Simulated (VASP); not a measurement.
# HfMoC2 (P4/mmm) in VASP: notebook

Aim: see how the results for HfMoC2 move with the level of theory and the settings. Levels: PBEsol, PBEsol+U. Tasks: density of states, vibrations by perturbation theory.

All numbers are computed with VASP 6.6.1; they aren't measurements. Logs are shortened: lines on timing, memory, paths and dates and some standing lists are left out, and cuts for length are marked.

## Step 1: The cell of the first run

It takes space group P4/mmm (No. 123, tetragonal). Conventional cell: a = 3.191 Å, b = 3.191 Å, c = 4.485 Å, α = 90.00°, β = 90.00°, γ = 90.00°. Within 3.0 Å of Hf (site symmetry 4/mmm) lie 6 C at 2.24 to 2.26 Å. Within 3.0 Å of Mo (site symmetry 4/mmm) lie 6 C at 2.24 to 2.26 Å. C (site symmetry 4/mmm) has 2 Mo at 2.24 Å and 4 Hf at 2.26 Å within 3.0 Å. Within 3.0 Å of C (site symmetry 4/mmm) lie 2 Hf at 2.24 Å and 4 Mo at 2.26 Å.

## Step 2: Density of states, PBEsol

POSCAR reads:

```
HfMoC2
1.0
    3.1914230000      0.0000000000      0.0000000000
    0.0000000000      3.1914230000      0.0000000000
    0.0000000000      0.0000000000      4.4851640000
Hf Mo C
1 1 2
Direct
    0.0000000000      0.0000000000      0.0000000000
    0.5000000000      0.5000000000      0.5000000000
    0.5000000000      0.5000000000      0.0000000000
    0.0000000000      0.0000000000      0.5000000000
```

INCAR.step1 reads:

```
ALGO = Normal ; EDIFF = 1E-6
ENCUT = 520 ; GGA = PS
ISIF = 2 ; ISMEAR = -1
LASPH = T ; LCHARG = T
LMAXMIX = 4 ; LREAL = F
LWAVE = F ; NBANDS = 24
NELM = 100 ; PREC = Accurate
SIGMA = 0.05
```

KPOINTS.step1 reads:

```
k-points
0
Gamma
  8 8 6
```

INCAR.step2 reads:

```
ALGO = Normal ; EDIFF = 1E-6
ENCUT = 520 ; GGA = PS
ICHARG = 11 ; ISIF = 2
ISMEAR = -5 ; LASPH = T
LCHARG = F ; LMAXMIX = 4
LORBIT = 11 ; LREAL = F
LWAVE = F ; NEDOS = 1001
NELM = 100 ; PREC = Accurate
SIGMA = 0.05
```

KPOINTS.step2 reads:

```
k-points
0
Gamma
  12 12 9
```

Potentials or basis: VASP PAW PBE potentials, release 64 (Hf_pv, Mo_sv, C).

Command:

```
> cat potpaw_PBE.64/Hf_pv/POTCAR potpaw_PBE.64/Mo_sv/POTCAR potpaw_PBE.64/C/POTCAR > POTCAR
> cp INCAR.step1 INCAR
> cp KPOINTS.step1 KPOINTS
> mpirun -np 1 vasp_std > vasp.out
> cp INCAR.step2 INCAR
> cp KPOINTS.step2 KPOINTS
> mpirun -np 1 vasp_std > vasp.out
```

OUTCAR:

```text
EDIFF = 1E-6
   ENCUT = 520
   GGA = PS
   ICHARG = 11
   ISIF = 2
   ISMEAR = -5
   LASPH = T
   LORBIT = 11
   LREAL = F
   NELM = 100
   PREC = Accurate

 ion  position               nearest neighbor table
   1  0.000  0.000  0.000-   4 2.24   4 2.24   3 2.26   3 2.26   3 2.26   3 2.26   2 3.18   2 3.18
                             2 3.18   2 3.18   2 3.18   2 3.18   2 3.18   2 3.18
   2  0.500  0.500  0.500-   3 2.24   3 2.24   4 2.26   4 2.26   4 2.26   4 2.26   1 3.18   1 3.18
                             1 3.18   1 3.18   1 3.18   1 3.18   1 3.18   1 3.18
   3  0.500  0.500  0.000-   2 2.24   2 2.24   1 2.26   1 2.26   1 2.26   1 2.26
   4  0.000  0.000  0.500-   1 2.24   1 2.24   2 2.26   2 2.26   2 2.26   2 2.26

  LATTYP: Found a simple tetragonal cell.
 ALAT       =     3.1914230000
 C/A-ratio  =     1.4053806092

  Lattice vectors:

 A1 = (   3.1914230000,   0.0000000000,   0.0000000000)
 A2 = (   0.0000000000,   3.1914230000,   0.0000000000)
 A3 = (   0.0000000000,   0.0000000000,   4.4851640000)

Analysis of symmetry for initial positions (statically):
=====================================================================
 Subroutine PRICEL returns:
 Original cell was already a primitive cell.

 Routine SETGRP: Setting up the symmetry group for a
 simple tetragonal supercell.

 Subroutine GETGRP returns: Found 16 space group operations
 (whereof 16 operations were pure point group operations)
 out of a pool of 16 trial point group operations.

The static configuration has the point symmetry D_4h.

Analysis of symmetry for dynamics (positions and initial velocities):
=====================================================================
 Subroutine PRICEL returns:
 Original cell was already a primitive cell.

 Routine SETGRP: Setting up the symmetry group for a
 simple tetragonal supercell.

 Subroutine GETGRP returns: Found 16 space group operations
 (whereof 16 operations were pure point group operations)
 out of a pool of 16 trial point group operations.

The dynamic configuration has the point symmetry D_4h.

 Subroutine INISYM returns: Found 16 space group operations
 (whereof 16 operations are pure point group operations),
 and found     1 'primitive' translations

----------------------------------------------------------------------------------------

                                     Primitive cell

  volume of cell :      45.6822

  direct lattice vectors                    reciprocal lattice vectors
     3.191423000  0.000000000  0.000000000     0.313339849  0.000000000  0.000000000
[... 98 lines left out ...]
   ISIF   =      2    stress and relaxation
   ISYM   =      2    0-nonsym 1-usesym 2-fastsym
   POTIM  = 0.5000    time-step for ionic-motion
   TEBEG  =    0.0;   TEEND  =   0.0 temperature during run
   PSTRESS=    0.0 pullay stress
   NELECT =      32.0000    total number of electrons
   NUPDOWN=      -1.0000    fix difference up-down
   EMIN   =  10.00;   EMAX   =-10.00  energy-range for DOS
   EFERMI =   0.00;   METHOD = LEGACY
   ISMEAR =    -5;   SIGMA  =   0.05  broadening in eV -4-tet -1-fermi 0-gaus
   EFERMI_NEDOS =   21; number of points for ismear=-14 and -15
   IALGO  =     38    algorithm
   IMIX   =      4    mixing-type and parameters
     AMIX     =   0.40;   BMIX     =  1.00
     AMIX_MAG =   1.60;   BMIX_MAG =  1.00
  volume/ion in A,a.u.               =      11.42        77.07
  Fermi-wavevector in a.u.,A,eV,Ry     =   1.453927  2.747523 28.761388  2.113902
  Thomas-Fermi vector in A             =   2.571136
   LORBIT       =     11    0 simple, 1 ext, 2 COOP (PROOUT), +10 PAW based schemes
   GGA     = PS    functional components
   LHFCALC =     F    Hartree Fock is set to
   AEXX    =    0.0000 exact exchange contribution
   IVDW    =     0    specifies the selected vdW correction
   LEPSILON=     F    determine dielectric tensor
   LRPA    =     F    only Hartree local field effects (RPA)
 non-spin polarized calculation
 Fermi weights with tetrahedron method with Bloechl corrections
  energy-cutoff  :      520.00
  volume of cell :       45.68
 maximum number of plane-waves:      1272
 NGX is ok and might be reduce to    24

 number of electron      32.0000000 magnetization

 Free energy of the ion-electron system (eV)
  ---------------------------------------------------
  ext. energy  EPLUGINS =         0.00000000
  ---------------------------------------------------
  free energy    TOTEN  =       -43.34312399 eV

  energy without entropy =      -43.34312399  energy(sigma->0) =      -43.34312399

 E-fermi :   9.2811     XC(G=0): -13.0483

 val. band max:        9.3006779907   @ k =   0.2500   0.1667   0.3333
 cond. band min:       9.1537935882   @ k =   0.5000   0.2500   0.2222
 fundamental gap:     -0.1468844024
 Fermi energy:         9.2810682453

 k-point     1 :       0.0000    0.0000    0.0000
  band No.  band energies     occupation
      1     -52.6564      2.00000
      2     -26.7393      2.00000
      3     -26.6774      2.00000
      4     -26.6774      2.00000
      5     -21.0293      2.00000
      6     -20.7290      2.00000
[... 541 lines left out ...]
     19      11.1719      0.00000
     20      12.8785      0.00000

 [... further k-points ...]
[... 5 lines left out ...]
  --------------------------------------------------------------------------------------
  -------------------------------------------------------------------------------------
  Total       -2.5021572     -2.5021572     -2.9815064      0.0000000      0.0000000      0.0000000
  in kB      -87.7562587    -87.7562587   -104.5681119      0.0000000      0.0000000      0.0000000
  external PRESSURE =     -93.3602098 kB  Pullay stress =       0.0000000 kB

 VOLUME and BASIS-vectors are now :
 -----------------------------------------------------------------------------
  energy-cutoff  :      520.00
  volume of cell :       45.68
      direct lattice vectors                 reciprocal lattice vectors
     3.191423000  0.000000000  0.000000000     0.313339849  0.000000000  0.000000000
     0.000000000  3.191423000  0.000000000     0.000000000  0.313339849  0.000000000
     0.000000000  0.000000000  4.485164000     0.000000000  0.000000000  0.222957288

 POSITION                                       TOTAL-FORCE (eV/Angst)
 -----------------------------------------------------------------------------------
      0.00000      0.00000      0.00000         0.000000      0.000000      0.000000
      1.59571      1.59571      2.24258         0.000000      0.000000      0.000000
      1.59571      1.59571      0.00000         0.000000      0.000000      0.000000
      0.00000      0.00000      2.24258         0.000000      0.000000      0.000000
 -----------------------------------------------------------------------------------
    total drift:                                0.000000     -0.000000     -0.000000

  FREE ENERGIE OF THE ION-ELECTRON SYSTEM (eV)
  ---------------------------------------------------
  free  energy   TOTEN  =       -43.3431239924 eV

  energy  without entropy=      -43.3431239924  energy(sigma->0) =      -43.34312399

 total charge

# of ion       s       p       d       tot
------------------------------------------
    1        0.321   6.703   1.842   8.866
    2        2.277   6.221   3.809  12.307
    3        0.872   1.540   0.000   2.412
    4        0.867   1.477   0.000   2.345
--------------------------------------------------
tot          4.337  15.942   5.651  25.930
```

OUTCAR.step1:

```text
EDIFF = 1E-6
   ENCUT = 520
   GGA = PS
   ISIF = 2
[... 880 lines left out ...]
      0.00000      0.00000      0.00000         0.000000      0.000000      0.000000
      1.59571      1.59571      2.24258         0.000000      0.000000      0.000000
      1.59571      1.59571      0.00000         0.000000      0.000000      0.000000
      0.00000      0.00000      2.24258         0.000000      0.000000      0.000000
 -----------------------------------------------------------------------------------
    total drift:                                0.000000     -0.000000     -0.000000

  FREE ENERGIE OF THE ION-ELECTRON SYSTEM (eV)
  ---------------------------------------------------
  free  energy   TOTEN  =       -43.3449839782 eV

  energy  without entropy=      -43.3327740415  energy(sigma->0) =      -43.33887901
```

Run time: 71 s. Hardware: 1 thread of AMD EPYC 9R45 (Zen 5), shared host; peak memory 0.23 GiB.

What came out:

```yaml
Valence_electrons_inside_the_program's_atomic_spheres: Hf 8.87; Mo 12.31; C 2.41, 2.35
```

Levels at points of the mesh, in eV from the Fermi level:
```csv
k point,band 12,band 13,band 14,band 15,band 16,band 17,band 18,band 19,band 20
"(0.00, 0.00, 0.00)",-1.38,-1.38,-1.22,-1.22,-0.42,-0.42,0.08,0.10,0.11
"(0.50, 0.00, 0.00)",-4.89,-4.29,-3.81,-3.70,-0.43,0.95,2.21,3.14,3.24
"(0.50, 0.50, 0.00)",-3.90,-3.90,-1.28,-1.05,-1.05,-0.95,1.07,1.40,2.48
```

Caveat: the PAW data sets were made with another functional, which shifts forces and pressure a little; spin-orbit coupling is left out, which moves the levels of the heavy elements; tetrahedron occupations give inexact forces and stress in metals.

## Step 3: Density of states, PBEsol+U

POSCAR is that of step 2.

INCAR.step1 reads:

```
  PREC = Accurate
  ENCUT = 520
  EDIFF = 1E-6
  ISMEAR = -1
  SIGMA = 0.05
  LREAL = False
  LASPH = True
  NELM = 150
  ALGO = Normal
  ISIF = 2
  LWAVE = False
  LCHARG = True
  LMAXMIX = 4
  LDAU = True
  LDAUTYPE = 2
  LDAUL = 2 2 -1
  LDAUU = 4 4 0
  LDAUJ = 0 0 0
  LDAUPRINT = 1
  GGA = PS
  NBANDS = 24
```

KPOINTS.step1 reads:

```
Automatic mesh
0
Gamma
  8 8 6
```

INCAR.step2 reads:

```
  PREC = Accurate
  ENCUT = 520
  EDIFF = 1E-6
  ISMEAR = -5
  SIGMA = 0.05
  LREAL = False
  LASPH = True
  NELM = 150
  ALGO = Normal
  ISIF = 2
  LWAVE = False
  LCHARG = False
  LMAXMIX = 4
  LDAU = True
  LDAUTYPE = 2
  LDAUL = 2 2 -1
  LDAUU = 4 4 0
  LDAUJ = 0 0 0
  LDAUPRINT = 1
  GGA = PS
  LORBIT = 11
  NBANDS = 24
  NEDOS = 2001
  ICHARG = 11
```

KPOINTS.step2 reads:

```
Automatic mesh
0
Gamma
  12 12 9
```

Potentials or basis: VASP PAW PBE potentials, release 64 (Hf_pv, Mo_sv, C).

Command:

```
> cat potpaw_PBE.64/Hf_pv/POTCAR potpaw_PBE.64/Mo_sv/POTCAR potpaw_PBE.64/C/POTCAR > POTCAR
> cp INCAR.step1 INCAR
> cp KPOINTS.step1 KPOINTS
> mpirun -np 1 vasp_std > vasp.out
> cp INCAR.step2 INCAR
> cp KPOINTS.step2 KPOINTS
> mpirun -np 1 vasp_std > vasp.out
```

It took 2.7 min on 1 thread of Intel Xeon 8259CL, shared host; peak memory 0.27 GiB.

It converged, with:

```
Valence electrons inside the program's atomic spheres : Hf 8.77; Mo 12.24; C 2.44, 2.37
```

Levels at points of the mesh, in eV from the Fermi level:
```csv
k point,band 12,band 13,band 14,band 15,band 16,band 17,band 18,band 19,band 20,band 21
"(0.00, 0.00, 0.00)",-1.44,-1.44,-1.36,-1.36,-0.41,-0.11,-0.10,-0.10,-0.08,0.51
"(0.50, 0.00, 0.00)",-4.95,-4.49,-3.81,-3.69,-0.50,1.11,2.06,3.11,3.75,4.35
"(0.50, 0.50, 0.00)",-3.86,-3.86,-1.47,-1.31,-1.31,-1.22,1.17,1.62,2.52,4.33
```

Eigenvalues of the final occupation matrices:
| site | spin | trace | eigenvalues |
| --- | --- | --- | --- |
| site 1 d | 1 | 0.86 | 0.12 0.12 0.13 0.24 0.25 |
| site 1 d | 2 | 0.86 | 0.12 0.12 0.13 0.24 0.25 |
| site 2 d | 1 | 1.89 | 0.33 0.37 0.39 0.40 0.40 |
| site 2 d | 2 | 1.89 | 0.33 0.37 0.39 0.40 0.40 |

Caveat: the PAW data sets were made with another functional, which shifts forces and pressure a little; spin-orbit coupling is left out, which moves the levels of the heavy elements; U without spin polarisation on a metal has little footing; the U is typed as a test and isn't derived for this compound; tetrahedron occupations give inexact forces and stress in metals.

## Step 4: Vibrations by perturbation theory, PBEsol

INCAR reads:

```
SYSTEM = HfMoC2
ALGO = Normal
EDIFF = 1E-8
ENCUT = 520
GGA = PS
IBRION = 8
ISIF = 2
ISMEAR = -1
LASPH = .True.
LCHARG = .False.
LREAL = .False.
LWAVE = .False.
NELM = 80
NSW = 1
PREC = Accurate
SIGMA = 0.05
```

KPOINTS reads:

```
k-points
0
Gamma
  8 8 6
  0 0 0
```

POSCAR is that of step 3.

Potentials or basis: VASP PAW PBE potentials, release 64 (Hf_pv, Mo_sv, C).

Command:

```
> cat potpaw_PBE.64/Hf_pv/POTCAR potpaw_PBE.64/Mo_sv/POTCAR potpaw_PBE.64/C/POTCAR > POTCAR
> mpirun -np 1 vasp_std > vasp.out
```

OUTCAR:

```text
SYSTEM = HfMoC2
   EDIFF = 1E-8
   ENCUT = 520
   GGA = PS
   IBRION = 8
   ISIF = 2
   ISMEAR = -1
   LASPH = .True.
   LREAL = .False.
   NELM = 80
   NSW = 1
   PREC = Accurate

 ion  position               nearest neighbor table
   1  0.000  0.000  0.000-   4 2.24   4 2.24   3 2.26   3 2.26   3 2.26   3 2.26   2 3.18   2 3.18
                             2 3.18   2 3.18   2 3.18   2 3.18   2 3.18   2 3.18
   2  0.500  0.500  0.500-   3 2.24   3 2.24   4 2.26   4 2.26   4 2.26   4 2.26   1 3.18   1 3.18
                             1 3.18   1 3.18   1 3.18   1 3.18   1 3.18   1 3.18
   3  0.500  0.500  0.000-   2 2.24   2 2.24   1 2.26   1 2.26   1 2.26   1 2.26
   4  0.000  0.000  0.500-   1 2.24   1 2.24   2 2.26   2 2.26   2 2.26   2 2.26

  LATTYP: Found a simple tetragonal cell.
[... 831 lines left out ...]

 Eigenvectors and eigenvalues of the dynamical matrix
 ----------------------------------------------------

   1 f  =   19.842389 THz   124.673407 2PiTHz  661.870852 cm-1    82.061490 meV
             X         Y         Z           dx          dy          dz
      0.000000  0.000000  0.000000     0.000000   -0.000000   -0.131914
      1.595711  1.595711  2.242582     0.000000   -0.000000   -0.102675
      1.595711  1.595711  0.000000    -0.000000    0.000000   -0.171658
      0.000000  0.000000  2.242582     0.000000   -0.000000    0.970871
[... 71 lines left out ...]
  12 f/i=    0.003193 THz     0.020065 2PiTHz    0.106519 cm-1     0.013207 meV
             X         Y         Z           dx          dy          dz
      0.000000  0.000000  0.000000     0.000000    0.000000   -0.773322
      1.595711  1.595711  2.242582     0.000000    0.000000   -0.567095
      1.595711  1.595711  0.000000     0.000000    0.000000   -0.200454
      0.000000  0.000000  2.242582     0.000000    0.000000   -0.200488

--------------------------------------------------------------------------------------------------------

 ELASTIC MODULI CONTR FROM IONIC RELAXATION (kBar)
 Direction    XX          YY          ZZ          XY          YZ          ZX
 --------------------------------------------------------------------------------
 XX           0.0000      0.0000      0.0000      0.0000      0.0000      0.0000
 YY           0.0000      0.0000      0.0000      0.0000      0.0000      0.0000
 ZZ           0.0000      0.0000      0.0000      0.0000      0.0000      0.0000
 XY           0.0000      0.0000      0.0000      0.0000      0.0000      0.0000
 YZ           0.0000      0.0000      0.0000      0.0000      0.0000      0.0000
 ZX           0.0000      0.0000      0.0000      0.0000      0.0000      0.0000
 --------------------------------------------------------------------------------
```

OSZICAR:

```text
N       E                     dE             d eps       ncg     rms          rms(c)
DAV:   1     0.218840970758E+03    0.21884E+03   -0.18629E+04  2424   0.160E+03
DAV:   2    -0.409115292832E+02   -0.25975E+03   -0.25208E+03  3020   0.413E+02
DAV:   3    -0.506092329338E+02   -0.96977E+01   -0.92455E+01  3012   0.670E+01
DAV:   4    -0.508028191558E+02   -0.19359E+00   -0.18930E+00  3072   0.826E+00
[... 212 lines left out ...]
RMM:  17    -0.126157557817E+00   -0.17826E-07   -0.23496E-07  3181   0.472E-05    0.530E-05
RMM:  18    -0.126157580032E+00   -0.22215E-07   -0.13336E-07  2897   0.467E-05    0.565E-05
RMM:  19    -0.126157586897E+00   -0.68650E-08   -0.14232E-07  2078   0.459E-05    0.607E-05
RMM:  20    -0.126157593978E+00   -0.70806E-08   -0.75877E-08  1793   0.456E-05    0.648E-05
 Linear response finished
```

stdout:

```text
POSCAR found type information on POSCAR HfMoC
 POSCAR found :  3 types and       4 ions
 scaLAPACK will be used
 -----------------------------------------------------------------------------
|                                                                             |
|                                                                             |
|     You enforced a specific xc type in the INCAR file but a different [...] |
[... 43 lines left out ...]
 Linear response progress:
 first order change of Fermi-energy  -0.12611E-02
 force on displaced ion       3 direction 3 :  -0.000  -0.000  -8.393
 Linear response progress:
 first order change of Fermi-energy  -0.75167E-03
 force on displaced ion       4 direction 1 :  -3.324   0.000   0.000
 Linear response progress:
 first order change of Fermi-energy   0.78656E-03
 force on displaced ion       4 direction 3 :  -0.000   0.000 -18.383
 Linear response finished
```

Run time: 18 min. Hardware: 1 thread of Intel Xeon Platinum 8488C (Sapphire Rapids), shared host; peak memory 0.44 GiB.

What came out:

```
Highest phonon frequency at Γ, LO-TO splitting left out : 662 cm⁻¹
```

Phonon frequencies in cm⁻¹ (negative: imaginary):
```tsv
q point	frequencies
(0.000, 0.000, 0.000)	0 0 0 148 148 214 278 278 436 570 570 662
```

Caveat: the cell wasn't relaxed at this level first, which shifts response properties; the PAW data sets were made with another functional, which shifts forces and pressure a little; spin-orbit coupling is left out, which moves the levels of the heavy elements.

Follow-up:

The output of one of the VASP runs behind these results (HfMoC2, PBEsol, 8×8×6 mesh) holds a warning:

```
Your highest band is occupied at some k-points! Unless you are
performing a calculation for an insulator or semiconductor, without
unoccupied bands, you have included TOO FEW BANDS!! Please increase
the parameter NBANDS in file INCAR to ensure that the highest band
is unoccupied at all k-points. It is always recommended to include
a few unoccupied bands to accelerate the convergence of
molecular-dynamics runs (even for insulators or semiconductors),
since the presence of unoccupied bands improves wavefunction
prediction and helps to suppress 'band-crossings'.
```

With 20 bands the highest one wasn't always empty. A run without an empty band can't tell whether further states should be occupied, and if they should, its results are off.

So the calculation was run again with this line in the INCAR, and nothing else changed:

```
NBANDS = 28
```

The warning no longer appears.

|  | first run | second run |
| --- | --- | --- |
| lowest mode of the calculated cell (cm⁻¹) | 0 | 0 |
| highest mode of the calculated cell (cm⁻¹) | 662 | 662 |

Here the values hardly move, which could only be known by checking.

Both runs used VASP 6.6.1, the later one in a build with local bug fixes. The second took 9.3 min on one core of an Intel Xeon 6975P-C, on a shared host.
